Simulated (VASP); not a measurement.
# Te (Pm-3n) in VASP: a series of runs

Runs on Te. Level: LDA. Tasks: single point, relaxation of cell and atoms.

Everything below comes from runs of VASP 6.6.1. Logs are shortened: lines on timing, memory, paths and dates and some standing lists are left out, and cuts for length are marked.

## 1. The cell of the first run

Symmetry: Pm-3n, No. 223, cubic system. The conventional cell has a = 6.013 Å, b = 6.013 Å, c = 6.013 Å, α = 90.00°, β = 90.00°, γ = 90.00°. Within 4.4 Å of Te (site symmetry m-3) lie 12 Te at 3.36 Å. Te (site symmetry -4m2) has 14 Te at 3.01 to 3.68 Å within 4.0 Å.

## 2. Single point, LDA

Input file INCAR:

```
ALGO = Normal ; EDIFF = 1E-6
ENCUT = 520 ; ISIF = 2
ISMEAR = -1 ; LASPH = T
LCHARG = F ; LREAL = F
LWAVE = F ; NBANDS = 34
NELM = 100 ; PREC = Accurate
SIGMA = 0.1
```

Input file KPOINTS:

```
k-points
0
Gamma
  4 4 4
```

Input file POSCAR:

```
Te
1.0
    6.0134074620      0.0000000000      0.0000000000
    0.0000000000      6.0134074620      0.0000000000
    0.0000000000      0.0000000000      6.0134074620
Te
8
Direct
    0.0000000000      1.0000000000      1.0000000000
    0.5000000000      0.5000000000      0.5000000000
    0.2500000000      1.0000000000      0.5000000000
    0.7500000000      0.0000000000      0.5000000000
    0.5000000000      0.2500000000      1.0000000000
    0.5000000000      0.7500000000      1.0000000000
    1.0000000000      0.5000000000      0.2500000000
    1.0000000000      0.5000000000      0.7500000000
```

Potentials or basis: VASP PAW LDA potentials, release 64 (Te).

Launch:

```
> cat potpaw_LDA.64/Te/POTCAR > POTCAR
> mpirun -np 1 vasp_std > vasp.out
```

OUTCAR:

```text
EDIFF = 1E-6
   ENCUT = 520
   ISIF = 2
   ISMEAR = -1
   LASPH = T
   LREAL = F
   NELM = 100
   PREC = Accurate

 ion  position               nearest neighbor table
   1  0.000  0.000  0.000-   3 3.36   4 3.36   5 3.36   6 3.36   7 3.36   8 3.36   3 3.36   4 3.36
                             7 3.36   8 3.36   5 3.36   6 3.36
   2  0.500  0.500  0.500-   3 3.36   4 3.36   5 3.36   6 3.36   7 3.36   8 3.36   5 3.36   6 3.36
                             3 3.36   4 3.36   7 3.36   8 3.36
   3  0.250  0.000  0.500-   4 3.01   4 3.01   1 3.36   1 3.36   2 3.36   2 3.36   8 3.68   5 3.68
                             5 3.68   6 3.68   6 3.68   7 3.68   8 3.68   7 3.68
   4  0.750  0.000  0.500-   3 3.01   3 3.01   1 3.36   1 3.36   2 3.36   2 3.36   8 3.68   5 3.68
                             5 3.68   6 3.68   6 3.68   7 3.68   8 3.68   7 3.68
   5  0.500  0.250  0.000-   6 3.01   6 3.01   1 3.36   2 3.36   2 3.36   1 3.36   8 3.68   4 3.68
                             3 3.68   4 3.68   3 3.68   7 3.68   7 3.68   8 3.68
   6  0.500  0.750  0.000-   5 3.01   5 3.01   1 3.36   2 3.36   2 3.36   1 3.36   8 3.68   4 3.68
                             3 3.68   4 3.68   3 3.68   7 3.68   7 3.68   8 3.68
   7  0.000  0.500  0.250-   8 3.01   8 3.01   1 3.36   2 3.36   1 3.36   2 3.36   3 3.68   4 3.68
                             5 3.68   3 3.68   4 3.68   6 3.68   5 3.68   6 3.68
   8  0.000  0.500  0.750-   7 3.01   7 3.01   1 3.36   2 3.36   1 3.36   2 3.36   3 3.68   4 3.68
                             5 3.68   3 3.68   4 3.68   6 3.68   5 3.68   6 3.68

  LATTYP: Found a simple cubic cell.
 ALAT       =     6.0134074620

  Lattice vectors:

 A1 = (   6.0134074620,   0.0000000000,   0.0000000000)
 A2 = (   0.0000000000,   6.0134074620,   0.0000000000)
 A3 = (   0.0000000000,   0.0000000000,   6.0134074620)

Analysis of symmetry for initial positions (statically):
=====================================================================
 Subroutine PRICEL returns:
 Original cell was already a primitive cell.

 Routine SETGRP: Setting up the symmetry group for a
 simple cubic supercell.

 Subroutine GETGRP returns: Found 48 space group operations
 (whereof 24 operations were pure point group operations)
 out of a pool of 48 trial point group operations.

The static configuration has the point symmetry T_h .
 The point group associated with its full space group is O_h .

Analysis of symmetry for dynamics (positions and initial velocities):
=====================================================================
 Subroutine PRICEL returns:
 Original cell was already a primitive cell.

[... 112 lines left out ...]
   ISYM   =      2    0-nonsym 1-usesym 2-fastsym
   POTIM  = 0.5000    time-step for ionic-motion
   TEBEG  =    0.0;   TEEND  =   0.0 temperature during run
   PSTRESS=    0.0 pullay stress
   NELECT =      48.0000    total number of electrons
   NUPDOWN=      -1.0000    fix difference up-down
   EMIN   =  10.00;   EMAX   =-10.00  energy-range for DOS
   EFERMI =   0.00;   METHOD = LEGACY
   ISMEAR =    -1;   SIGMA  =   0.10  broadening in eV -4-tet -1-fermi 0-gaus
   EFERMI_NEDOS =   21; number of points for ismear=-14 and -15
   IALGO  =     38    algorithm
   IMIX   =      4    mixing-type and parameters
     AMIX     =   0.40;   BMIX     =  1.00
     AMIX_MAG =   1.60;   BMIX_MAG =  1.00
  volume/ion in A,a.u.               =      27.18       183.43
  Fermi-wavevector in a.u.,A,eV,Ry     =   0.989391  1.869678 13.318668  0.978895
  Thomas-Fermi vector in A             =   2.120986
   LORBIT       =      0    0 simple, 1 ext, 2 COOP (PROOUT), +10 PAW based schemes
   GGA     = CA    functional components
   LHFCALC =     F    Hartree Fock is set to
   AEXX    =    0.0000 exact exchange contribution
   IVDW    =     0    specifies the selected vdW correction
   LEPSILON=     F    determine dielectric tensor
   LRPA    =     F    only Hartree local field effects (RPA)
 non-spin polarized calculation
  energy-cutoff  :      520.00
  volume of cell :      217.45
 maximum number of plane-waves:      5904
 NGX is ok and might be reduce to    48
   NGX = 23   NGY = 23   NGZ = 23

 number of electron      48.0000003 magnetization

 Free energy of the ion-electron system (eV)
  ---------------------------------------------------
  ext. energy  EPLUGINS =         0.00000000
  ---------------------------------------------------
  free energy    TOTEN  =       -27.40989894 eV

  energy without entropy =      -27.09785299  energy(sigma->0) =      -27.25387597

 E-fermi :   8.2741     XC(G=0): -10.4295

 val. band max:        8.2461635249   @ k =   0.5000   0.2500   0.2500
 cond. band min:       8.2971664890   @ k =   0.2500   0.2500   0.0000
 fundamental gap:      0.0510029641
 Fermi energy:         8.2741269072

 k-point     1 :       0.0000    0.0000    0.0000
  band No.  band energies     occupation
      1      -5.9606      2.00000
      2      -3.4537      2.00000
      3      -3.4537      2.00000
      4      -3.2960      2.00000
      5      -1.6753      2.00000
      6      -1.6753      2.00000
[... 359 lines left out ...]
     33      15.6603      0.00000
     34      15.6603      0.00000

------------------------ aborting loop because EDIFF is reached ----------------------------------------

  FORCE on cell =-STRESS in cart. coord.  units (eV):
  Direction    XX          YY          ZZ          XY          YZ          ZX
  --------------------------------------------------------------------------------------
  -------------------------------------------------------------------------------------
  Total        0.0163436      0.0163436      0.0163436      0.0000000      0.0000000      0.0000000
  in kB        0.1204192      0.1204192      0.1204192      0.0000000      0.0000000      0.0000000
  external PRESSURE =       0.1204192 kB  Pullay stress =       0.0000000 kB

 VOLUME and BASIS-vectors are now :
 -----------------------------------------------------------------------------
  energy-cutoff  :      520.00
  volume of cell :      217.45
      direct lattice vectors                 reciprocal lattice vectors
     6.013407462  0.000000000  0.000000000     0.166295068  0.000000000  0.000000000
     0.000000000  6.013407462  0.000000000     0.000000000  0.166295068  0.000000000
     0.000000000  0.000000000  6.013407462     0.000000000  0.000000000  0.166295068

 POSITION                                       TOTAL-FORCE (eV/Angst)
 -----------------------------------------------------------------------------------
      0.00000      0.00000      0.00000        -0.000000     -0.000000      0.000000
      3.00670      3.00670      3.00670        -0.000000     -0.000000      0.000000
      1.50335      0.00000      3.00670        -0.000000      0.000000      0.000000
      4.51006      0.00000      3.00670         0.000000     -0.000000     -0.000000
      3.00670      1.50335      0.00000        -0.000000      0.000000      0.000000
      3.00670      4.51006      0.00000        -0.000000     -0.000000      0.000000
      0.00000      3.00670      1.50335        -0.000000     -0.000000      0.000000
      0.00000      3.00670      4.51006         0.000000      0.000000      0.000000
 -----------------------------------------------------------------------------------
    total drift:                               -0.000000     -0.000000      0.000000

  FREE ENERGIE OF THE ION-ELECTRON SYSTEM (eV)
  ---------------------------------------------------
  free  energy   TOTEN  =       -27.4098989441 eV

  energy  without entropy=      -27.0978529920  energy(sigma->0) =      -27.25387597
```

It took 50 s on 1 thread of Intel Xeon Platinum 8488C (Sapphire Rapids), shared host; peak memory 0.26 GiB.

What came out:

```
Free energy            : -27.4099 eV
Pressure               : 0.0 GPa
Band gap on the k mesh : zero (bands 24 and 25 overlap by 0.93 eV)
```

Levels at points of the mesh, in eV from the Fermi level:
| k point | band 22 | band 23 | band 24 | band 25 | band 26 | band 27 |
| --- | --- | --- | --- | --- | --- | --- |
| (0.00, 0.00, 0.00) | -0.26 | -0.26 | 0.07 | 0.07 | 0.07 | 1.61 |
| (0.50, 0.00, 0.00) | -1.04 | -0.36 | -0.36 | 0.17 | 0.17 | 1.51 |
| (0.50, 0.50, 0.00) | -0.63 | -0.16 | -0.16 | 0.33 | 0.33 | 0.49 |
| (0.50, 0.50, 0.50) | -0.99 | -0.86 | -0.86 | -0.86 | -0.86 | -0.41 |

Caveat: spin-orbit coupling is left out, which moves the levels of the heavy elements.

## 3. Single point, LDA

Input file INCAR:

```
SYSTEM = Te
PREC = Accurate
ENCUT = 520
EDIFF = 1E-6
ISMEAR = -1
SIGMA = 0.1
LREAL = .FALSE.
LASPH = .TRUE.
NELM = 100
ALGO = Normal
ISIF = 2
LWAVE = .FALSE.
LCHARG = .TRUE.
LELF = .TRUE.
LVHAR = .TRUE.
NBANDS = 34
```

Input file KPOINTS:

```
Automatic mesh
0
G
  6 6 6
  0 0 0
```

POSCAR is that of step 2.

Potentials or basis: VASP PAW LDA potentials, release 64 (Te).

Launch:

```
> cat potpaw_LDA.64/Te/POTCAR > POTCAR
> mpirun -np 1 vasp_std > vasp.out
```

Run time: 91 s. Hardware: 1 thread of Intel Xeon Platinum 8488C (Sapphire Rapids), shared host; peak memory 0.3 GiB.

Results (log left out):

```
Free energy            : -27.4663 eV
Pressure               : -0.4 GPa
Band gap on the k mesh : zero (bands 24 and 25 overlap by 1.52 eV)
```

Levels at points of the mesh, in eV from the Fermi level:
```tsv
k point	band 21	band 22	band 23	band 24	band 25	band 26	band 27	band 28
(0.00, 0.00, 0.00)	-0.27	-0.27	-0.27	0.06	0.06	0.06	1.60	1.60
(0.50, 0.00, 0.00)	-1.05	-1.05	-0.37	-0.37	0.16	0.16	1.50	1.50
(0.50, 0.50, 0.00)	-1.27	-0.65	-0.17	-0.17	0.32	0.32	0.46	0.49
(0.50, 0.50, 0.50)	-1.01	-1.01	-0.87	-0.87	-0.87	-0.87	-0.42	-0.42
```

Caveat: spin-orbit coupling is left out, which moves the levels of the heavy elements.

## 4. Relaxation of cell and atoms, LDA

This run uses another cell than the first one, of 28.84 Å³/atom.

Input file INCAR:

```
PREC = Accurate
ENCUT = 600
EDIFF = 1E-6
ISMEAR = -1
SIGMA = 0.1
LREAL = False
LASPH = True
NELM = 80
ALGO = Normal
ISIF = 3
LWAVE = False
LCHARG = False
IBRION = 2
NSW = 80
EDIFFG = -0.01
```

Input file KPOINTS:

```
Automatic mesh
0
Gamma
  4 4 4
```

Input file POSCAR:

```
Te
1.0
    6.1330711348      0.0000000000      0.0000000000
    0.0000000000      6.1330711348      0.0000000000
    0.0000000000      0.0000000000      6.1330711348
Te
8
Direct
    0.0000000000      0.0000000000      0.0000000000
    0.5000000000      0.5000000000      0.5000000000
    0.2500000000      0.0000000000      0.5000000000
    0.7500000000      0.0000000000      0.5000000000
    0.5000000000      0.2500000000      0.0000000000
    0.5000000000      0.7500000000      0.0000000000
    0.0000000000      0.5000000000      0.2500000000
    0.0000000000      0.5000000000      0.7500000000
```

Launch:

```
> cat potpaw_LDA.64/Te/POTCAR > POTCAR
> mpirun -np 1 vasp_std > vasp.out
```

Run time: 3.1 min. Hardware: 1 thread of Intel Xeon Platinum 8488C (Sapphire Rapids), shared host; peak memory 0.3 GiB.

Results (log left out):

```yaml
Free_energy: -27.3716 eV
Relaxed_volume: 27.22 Å³/atom
Relaxed_cell: a = 6.016 Å, b = 6.016 Å, c = 6.016 Å, α = 90.00°, β = 90.00°, γ = 90.00°
Space_group_after_relaxing_to_0.1_Å: Pm-3n (No. 223)
Energy_gained_by_relaxing: 17.1 meV/atom
Ionic_steps: 3
Pressure_after_relaxing: 0.0 GPa
```

Step by step:
| step | energy change (eV) | largest force (eV/Å) | pressure (GPa) | volume (Å³) |
| --- | --- | --- | --- | --- |
| 1 | 0.0000 | 0.0000 | -3.20 | 230.69 |
| 2 | -0.1047 | 0.0000 | 1.82 | 212.00 |
| 3 | -0.1365 | 0.0000 | -0.01 | 217.76 |

Final structure:
```xyz
8
Lattice="6.0163 0.0000 0.0000 0.0000 6.0163 0.0000 0.0000 0.0000 6.0163" Properties=species:S:1:pos:R:3 pbc="T T T"
Te    0.0000    0.0000    6.0163
Te    3.0081    3.0081    3.0081
Te    1.5041    0.0000    3.0081
Te    4.5122    0.0000    3.0081
Te    3.0081    1.5041    0.0000
Te    3.0081    4.5122    0.0000
Te    0.0000    3.0081    1.5041
Te    0.0000    3.0081    4.5122
```

Levels at points of the mesh, in eV from the Fermi level:
```csv
k point,band 22,band 23,band 24,band 25,band 26,band 27
"(0.00, 0.00, 0.00)",-0.27,-0.27,0.06,0.06,0.06,1.60
"(0.50, 0.00, 0.00)",-1.04,-0.37,-0.37,0.16,0.16,1.50
"(0.50, 0.50, 0.00)",-0.64,-0.17,-0.17,0.32,0.32,0.47
"(0.50, 0.50, 0.50)",-1.00,-0.87,-0.87,-0.87,-0.87,-0.42
```

Caveat: the highest band isn't always empty, so the run may have too few bands; spin-orbit coupling is left out, which moves the levels of the heavy elements.

## 5. Overview

```csv
task,cell,k mesh,cutoff (eV),gap on the mesh (eV),pressure (GPa)
single point,"a = 6.013 Å, 8 atoms",4 × 4 × 4,520,none,0.0
single point,"a = 6.013 Å, 8 atoms",6 × 6 × 6,520,none,-0.4
relaxation of cell and atoms,"relaxed from a = 6.133 Å, 8 atoms",4 × 4 × 4,600,-,0.0
```

Alike in all rows: level LDA; potentials or basis VASP PAW LDA potentials, release 64 (Te); no spin polarisation; smearing fermi-dirac 0.1 eV.

Caveats: spin-orbit coupling is left out, which moves the levels of the heavy elements; the highest band isn't always empty, so the run may have too few bands (at least some runs).

Total energies depend on the potentials used, so only differences within one code and one set of settings carry meaning.

The gap in the log of VASP goes by the Fermi energy; the results here count the filled bands.

Follow-up:

The output of one of the VASP runs behind these results (Te, LDA, 4×4×4 mesh) holds a warning:

```
Your highest band is occupied at some k-points! Unless you are
performing a calculation for an insulator or semiconductor, without
unoccupied bands, you have included TOO FEW BANDS!! Please increase
the parameter NBANDS in file INCAR to ensure that the highest band
is unoccupied at all k-points. It is always recommended to include
a few unoccupied bands to accelerate the convergence of
molecular-dynamics runs (even for insulators or semiconductors),
since the presence of unoccupied bands improves wavefunction
prediction and helps to suppress 'band-crossings'.
```

With 29 bands the highest one wasn't always empty. A run without an empty band can't tell whether further states should be occupied, and if they should, its results are off.

So the calculation was run again with this line in the INCAR, all else as before:

```
NBANDS = 41
```

The warning no longer appears.

|  | first run | second run |
| --- | --- | --- |
| energy per atom, σ → 0 (eV) | -3.4021 | -3.4068 |
| relaxed volume per atom (Å³) | 27.22 | 27.19 |
| relaxed length of the first cell vector (Å) | 6.016 | 6.014 |

With the change the energy per atom falls by 0.0047 eV. As far as this setting goes, the second run's values are the better ones. The other settings and the input cell are as before, and weren't tested.

Both runs used VASP 6.6.1, the later one in a build with local bug fixes that don't change this comparison. The second took 118 s on one core of an Intel Xeon 6975P-C, on a shared host.
